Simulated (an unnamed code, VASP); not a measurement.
The cost of calculations on BeSnP2

The system is a crystal of composition BeSnP2. A run at the G₀W₀@PBE level (4 atoms, 6×6×4 k mesh) took 63 min in VASP, with 1 MPI rank on an AMD EPYC (Zen 5).

Cell: 4 atoms, space group P-4m2, edges of 3.860, 3.860 and 5.385 Å, angles of 90°, 20.06 Å³ per atom. Single points, run with VASP 6.6.1. Settings: no spin polarisation.

Method       Basis                               k mesh  Gap (eV)  Pressure (GPa)  Largest force (eV/Å)  Wall time  Hardware                      Notes
PBE          PAW (Be, P, Sn_d), 600 eV           6×6×4   0.53      1.2             0.241                 35 s       1 MPI rank, AMD EPYC (Zen 5)  also forces and stress
r²SCAN       PAW (Be, P, Sn_d), 660 eV           6×6×4   0.77      −0.1            0.027                 2.3 min    1 MPI rank, AMD EPYC (Zen 5)  also forces and stress
HSE06        PAW (Be, P, Sn_d), 520 eV           4×4×4   1.20      −0.9            0.056                 28 min     1 MPI rank, AMD EPYC (Zen 5)  also forces and stress
PBE0         PAW (Be, P, Sn_d), 520 eV           4×4×4   1.89      −1.1            0.084                 26 min     1 MPI rank, AMD EPYC (Zen 5)  also forces, stress and fields on a grid
G₀W₀@LDA     PAW (Be_GW, P_GW, Sn_d_GW), 500 eV  4×4×2   1.04      –               –                     16 min     1 MPI rank, Intel Xeon        314 bands; screening to 140 eV; PRECFOCK = Fast
G₀W₀@PBE     PAW (Be_GW, P_GW, Sn_d_GW), 500 eV  6×6×4   1.06      –               –                     63 min     1 MPI rank, AMD EPYC (Zen 5)  143 bands; screening to 80 eV; PRECFOCK = Fast
G₀W₀@PBEsol  PAW (Be_GW, P_GW, Sn_d_GW), 500 eV  4×4×2   0.93      –               –                     8.0 min    1 MPI rank, Intel Xeon        119 bands; screening to 60 eV; PRECFOCK = Fast

No ratio to PBE is drawn for the higher levels, since the runs differ in hardware or settings. The 1.04 eV of G₀W₀@LDA is a quasiparticle gap; its starting point has 0.39 eV. The times of r²SCAN, HSE06 and PBE0 include a first step with PBE, which took 38 s, 17 s and 17 s. Of the 8.0 min for G₀W₀@PBEsol, the GW step itself took 4.4 min.

Another cell: 8 atoms, space group P-4m2, edges of 3.896, 3.896 and 10.731 Å, angles of 90°, 20.36 Å³ per atom. Single points with forces, stress and bands on a path, computed with the unnamed code. Settings: no spin polarisation.

Method  Basis        k mesh  Gap (eV)  Pressure (GPa)  Largest force (eV/Å)  Hardware                                            Notes
PBE     PAW, 420 eV  6×6×4   0.03      1.2             0.337                 2 threads, AMD EPYC 7R13 (Zen 3)                    also fields on a grid
r²SCAN  PAW, 500 eV  6×6×4   0.16      0.0             0.002                 2 threads, AMD EPYC 7R13 (Zen 3)
HSE06   PAW, 420 eV  4×4×2   0.61      −0.7            0.122                 1 × NVIDIA H100 + 2 threads, AMD EPYC 7R13 (Zen 3)  also fields on a grid

No ratio to PBE is drawn for r²SCAN or HSE06, since the runs differ in hardware or settings.

Starting cell: 4 atoms, space group P-4m2, edges of 3.877, 3.877 and 5.405 Å, angles of 90°, 20.31 Å³ per atom. Relaxations of cell and atoms, computed with VASP 6.6.1. Settings: a 6×6×4 k mesh; no spin polarisation. Hardware for each run: 1 MPI rank on an AMD EPYC (Zen 5).

Method  Basis                      Relaxed volume (Å³/atom)  Gap (eV)  Wall time
PBEsol  PAW (Be, P, Sn_d), 600 eV  19.72                     0.32      2.0 min
r²SCAN  PAW (Be, P, Sn_d), 660 eV  20.05                     0.78      7.7 min

No cost ratio is given, since the runs differ in settings. The time of r²SCAN includes a first relaxation with PBE, which took 54 s.

Each step of the G₀W₀@PBE run was launched with:
    mpirun -np 1 vasp_std > vasp.out

Times are wall-clock times, each measured once on a shared host, where other jobs can slow it. Gaps are read on the k mesh, which can miss the band edges. The results hold for the settings shown, and need not be converged.

A second look at the settings:

There is a warning in the output of one of the VASP runs behind these results (BeSnP2, GW on LDA, 4×4×2 mesh):

```
Automatic setting of frequency mesh for GW failed. Frequency mesh
properly not suitable for determining QP energies. Consider
increasing number of kpoints.
```

The frequency grid, with NOMEGA = 96 and OMEGAMAX = 20, is too coarse for a Kohn–Sham gap of 0.39 eV. The warning speaks of k-points, but it appears when OMEGAMAX/NOMEGA is more than about half the Kohn–Sham gap, and a denser frequency grid ends it on the same k mesh.

So the calculation was run again with this line in the INCAR, and nothing else changed:

```
NOMEGA = 192
```

The warning no longer appears. A third run, with NOMEGA = 288, tests whether that is enough.

|  | first run | second run | third run |
| --- | --- | --- | --- |
| quasiparticle gap (eV) | 1.04 | 1.04 | 1.04 |
| least direct quasiparticle gap (eV) | 1.85 | 1.84 | 1.84 |

Here the coarse grid did no harm to the gap, which could only be known by checking. The k mesh, the bands and the response cutoff are unchanged, so this says nothing about their convergence.

All runs used VASP 6.6.1, the later ones in a build with local bug fixes that don't change this comparison. The second took 22 min on one core of an Intel Xeon 6975P-C, on a shared host.

Command line of one of the unnamed-code runs:

```sh
dft run input.yaml --threads 2 --pin off --max-ram 20275MiB --backend cpu --events-out ev --progress --plain --runs-dir out
```
